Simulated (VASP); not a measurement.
Crystal: AgOs2.

```
Ag Os
1.0
     4.09203    0.00000    0.00000
     0.00000    4.09203    0.00000
     0.00000    0.00000    5.89095
Ag Os
2 4
Direct
  0.00000 0.00000 0.00000
  0.50000 0.50000 0.50000
  0.00000 0.50000 0.20300
  0.00000 0.50000 0.70300
  0.50000 0.00000 0.29700
  0.50000 0.00000 0.79700
```

- Program: VASP 6.6.1
- Task: relaxation of cell and atoms
- Functional: PBE
- Potentials or basis: VASP PAW PBE potentials, release 64 (Ag, Os)
- Cutoff: 600 eV
- k mesh: 4 × 4 × 4
- Occupations: gaussian, width 0.1 eV
- Spin: no spin polarisation

At the start: pressure 22.8 GPa; volume 16.44 Å³/atom.

**Question.** Where does the relaxation end?

**Answer.** Over 20 steps the energy falls by 601.4 meV/atom and the volume is 18.34 Å³/atom (+11.5 %); space group P4_2/nmc (No. 137, to 0.1 Å) before, I4/mmm (No. 139, to 0.1 Å).

The path:
```
step  energy change (eV)  largest force (eV/Å)  pressure (GPa)  volume (Å³)
   1              0.0000                3.6752           22.78        98.64
   2              0.8827                0.6078          -25.83       135.78
   3             -1.3713                1.9744           -8.89       112.57
   4             -1.3784                2.0617           -7.44       111.60
   5             -2.3407                0.8879           -1.52       106.67
   6             -2.5308                0.0883            5.93       102.93
   7             -2.5361                0.0648            4.64       103.48
   8             -2.6456                0.4140           -5.02       109.03
   9             -2.6504                0.3404           -3.48       107.98
  10             -2.8361                0.4603           -3.43       108.51
  11             -3.4197                0.7646            0.79       109.16
  12             -3.4114                0.8016            2.23       109.13
  13             -3.4218                0.7756            1.20       109.15
  14             -3.4791                0.6194            0.26       110.80
  15             -3.4795                0.6049            0.22       110.95
  16             -3.5329                0.4589           -1.39       111.56
  17             -3.5650                0.2302           -3.64       112.48
  18             -3.5915                0.1487           -2.30       111.54
  19             -3.6082                0.0197           -0.17       110.16
  20             -3.6084                0.0066            0.03       110.02
```

Final structure:
```cif
data_structure
_symmetry_space_group_name_H-M 'P 1'
_symmetry_Int_Tables_number 1
_cell_length_a 4.7500
_cell_length_b 4.7500
_cell_length_c 4.8763
_cell_angle_alpha 90.000
_cell_angle_beta 90.000
_cell_angle_gamma 90.000
_cell_volume 110.02
loop_
_atom_site_label
_atom_site_type_symbol
_atom_site_fract_x
_atom_site_fract_y
_atom_site_fract_z
_atom_site_occupancy
Ag1 Ag 0.00000 0.00000 0.00000 1
Ag2 Ag 0.50000 0.50000 0.50000 1
Os1 Os 0.00000 0.50000 0.25020 1
Os2 Os 0.00000 0.50000 0.75020 1
Os3 Os 0.50000 0.00000 0.24980 1
Os4 Os 0.50000 0.00000 0.74980 1
```

Caveat: the k points lie up to 0.33 Å⁻¹ apart in the final cell; the highest band isn't always empty, so the run may have too few bands; a cell axis changed by over 15 % at a fixed basis, so the end point is rough.

Run time: the PBE cell relaxation behind this (6 atoms in its input) took 27 min of wall time on one MPI rank of AMD EPYC 7R13 (Zen 3). Launch command: `mpirun -np 1 vasp_std > vasp.out`. The host was shared, so the time is rough.

A second look at the settings:

There is a warning in the output of the VASP run above:

```
Your highest band is occupied at some k-points! Unless you are
performing a calculation for an insulator or semiconductor, without
unoccupied bands, you have included TOO FEW BANDS!! Please increase
the parameter NBANDS in file INCAR to ensure that the highest band
is unoccupied at all k-points. It is always recommended to include
a few unoccupied bands to accelerate the convergence of
molecular-dynamics runs (even for insulators or semiconductors),
since the presence of unoccupied bands improves wavefunction
prediction and helps to suppress 'band-crossings'.
```

With 32 bands the highest one wasn't always empty. A run without an empty band can't tell whether further states should be occupied, and if they should, its results are off.

The run was repeated with this line in the INCAR, and nothing else changed:

```
NBANDS = 45
```

The warning no longer appears.

|  | first run | second run |
| --- | --- | --- |
| relaxed volume per atom (Å³) | 18.34 | 18.34 |
| relaxed length of the first cell vector (Å) | 4.750 | 4.751 |
| relaxed length of the third cell vector (Å) | 4.876 | 4.876 |

Here the values hardly move, which could only be known by checking.

Both runs used VASP 6.6.1, the later one in a build with local bug fixes. The second took 20 min on one core of an Intel Xeon Platinum 8375C, on a shared host.
